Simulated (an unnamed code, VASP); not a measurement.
**Sb5Se in VASP and in the unnamed code**

INCAR

```
ALGO = Normal
EDIFF = 1E-6
EDIFFG = -0.04
ENCUT = 600
GGA = PE
IBRION = 2
ISIF = 3
ISMEAR = 0
LASPH = T
LCHARG = F
LREAL = F
LWAVE = F
NELM = 100
NSW = 90
PREC = Accurate
SIGMA = 0.1
```

File KPOINTS:

```
k-points
0
Gamma
  6 6 1
```

File POSCAR:

```
Sb5Se
1.0
    3.5507875300      0.0000000000      0.0000000000
    0.0000000000      3.5507875300      0.0000000000
    0.0000000000      0.0000000000     15.0410216500
Sb Se
5 1
Direct
    0.5000000000      0.5000000000      0.3344822800
    0.5000000000      0.5000000000      0.6655177200
    0.0000000000      0.0000000000      0.1759868000
    0.0000000000      0.0000000000      0.8240132000
    0.0000000000      0.0000000000      0.5000000000
    0.5000000000      0.5000000000      0.0000000000
```

Input for the unnamed code:

```yaml
crystal:
  lattice:
    - [3.55078753, 0.0, 0.0]
    - [0.0, 3.55078753, 0.0]
    - [0.0, 0.0, 15.04102165]
  atoms:
    - { symbol: Sb, position: [0.5, 0.5, 0.33448228] }
    - { symbol: Sb, position: [0.5, 0.5, 0.66551772] }
    - { symbol: Sb, position: [0.0, 0.0, 0.1759868] }
    - { symbol: Sb, position: [0.0, 0.0, 0.8240132] }
    - { symbol: Sb, position: [0.0, 0.0, 0.5] }
    - { symbol: Se, position: [0.5, 0.5, 0.0] }
basis:
  ecutwfc: 420
kpoints:
  mp_grid: { grid: [6, 6, 1] }
hamiltonian:
  xc: pbe
scf:
  occupations: { method: gaussian, width: 0.1 }
  lower_state_search: "off"
output:
  forces: true
  stress: true
  eigenvalues: true
relax:
  adjacent_minimum: "off"
  f_tol: 0.04
  max_steps: 70
  cell: { stress_tol: 0.4 }
```

Change from the starting cell: species swapped into the Hf5Pb type (P4/mmm, No. 123).

Alike in both runs: task relaxation of cell and atoms; functional PBE; k mesh 6 × 6 × 1; occupations gaussian, width 0.1 eV; no spin polarisation.

```csv
,VASP,unnamed code
version,VASP 6.6.1,unnamed code
potentials or method,"VASP PAW PBE potentials, release 64 (Sb, Se)","scalar-relativistic, plane waves, PAW"
plane-wave cutoff (eV),600,420
valence electrons in the cell,31,91
```

|  | VASP | unnamed code | unnamed code less VASP |
| --- | --- | --- | --- |
| gap on the k mesh at the Fermi level, each at its own relaxed structure (eV) | none | none | - |
| relaxed volume (Å³/atom) | 26.65 | 26.43 | -0.216 |
| relaxed length of the cell vector where the two differ most in proportion (Å) | 12.105 | 12.981 | +0.8763 |

A gap of «none» marks a metal or a gap that the smearing closes. One of these differences is far larger than is usual between the two programs; its cause wasn't traced. VASP's potentials hold 31 valence electrons a cell and the unnamed code's 91, so a difference there can come from the potentials and not from the codes.

The k mesh is coarse, so the values compare programs but aren't converged. Spin-orbit coupling is off throughout. Noted on VASP's run: the volume moved by over 15 %; too few bands were computed for a metal, which may touch its energy and stress.

Time and hardware:

|  | VASP | unnamed code |
| --- | --- | --- |
| wall time | not given | 37 s |
| run on | 1 core | 1 thread |
| processor | Intel Xeon 6975P-C (Granite Rapids) | Intel Xeon Platinum 8488C (Sapphire Rapids) |
| launch command | `mpirun -np 1 vasp_std > vasp.out` | `dft run input.yaml --threads 1 --pin off --max-ram 2560MiB --backend cpu --events-out ev --progress --plain --runs-dir out` |

Each run was timed once on a host shared with other jobs, which can slow it. The unnamed code's time covers its whole relaxation, of 8 steps. The unnamed code was a development build.

A closer look at the VASP input:

There is a warning in the output of the VASP run above:

```
Your highest band is occupied at some k-points! Unless you are
performing a calculation for an insulator or semiconductor, without
unoccupied bands, you have included TOO FEW BANDS!! Please increase
the parameter NBANDS in file INCAR to ensure that the highest band
is unoccupied at all k-points. It is always recommended to include
a few unoccupied bands to accelerate the convergence of
molecular-dynamics runs (even for insulators or semiconductors),
since the presence of unoccupied bands improves wavefunction
prediction and helps to suppress 'band-crossings'.
```

With 19 bands the highest one wasn't always empty. A run without an empty band can't tell whether further states should be occupied, and if they should, its results are off.

The run was repeated with this line in the INCAR, all else as before:

```
NBANDS = 27
```

The warning no longer appears.

|  | first run | second run |
| --- | --- | --- |
| energy per atom, σ → 0 (eV) | -3.7791 | -3.7862 |
| relaxed volume per atom (Å³) | 26.65 | 26.33 |
| relaxed length of the third cell vector (Å) | 12.105 | 12.890 |

The two relaxations end in noticeably different cells, so the difference may come largely from reaching another minimum, and not from the setting alone. The second run's values belong to that other cell.

Both runs used VASP 6.6.1, the later one in a build with local bug fixes that don't change this comparison.
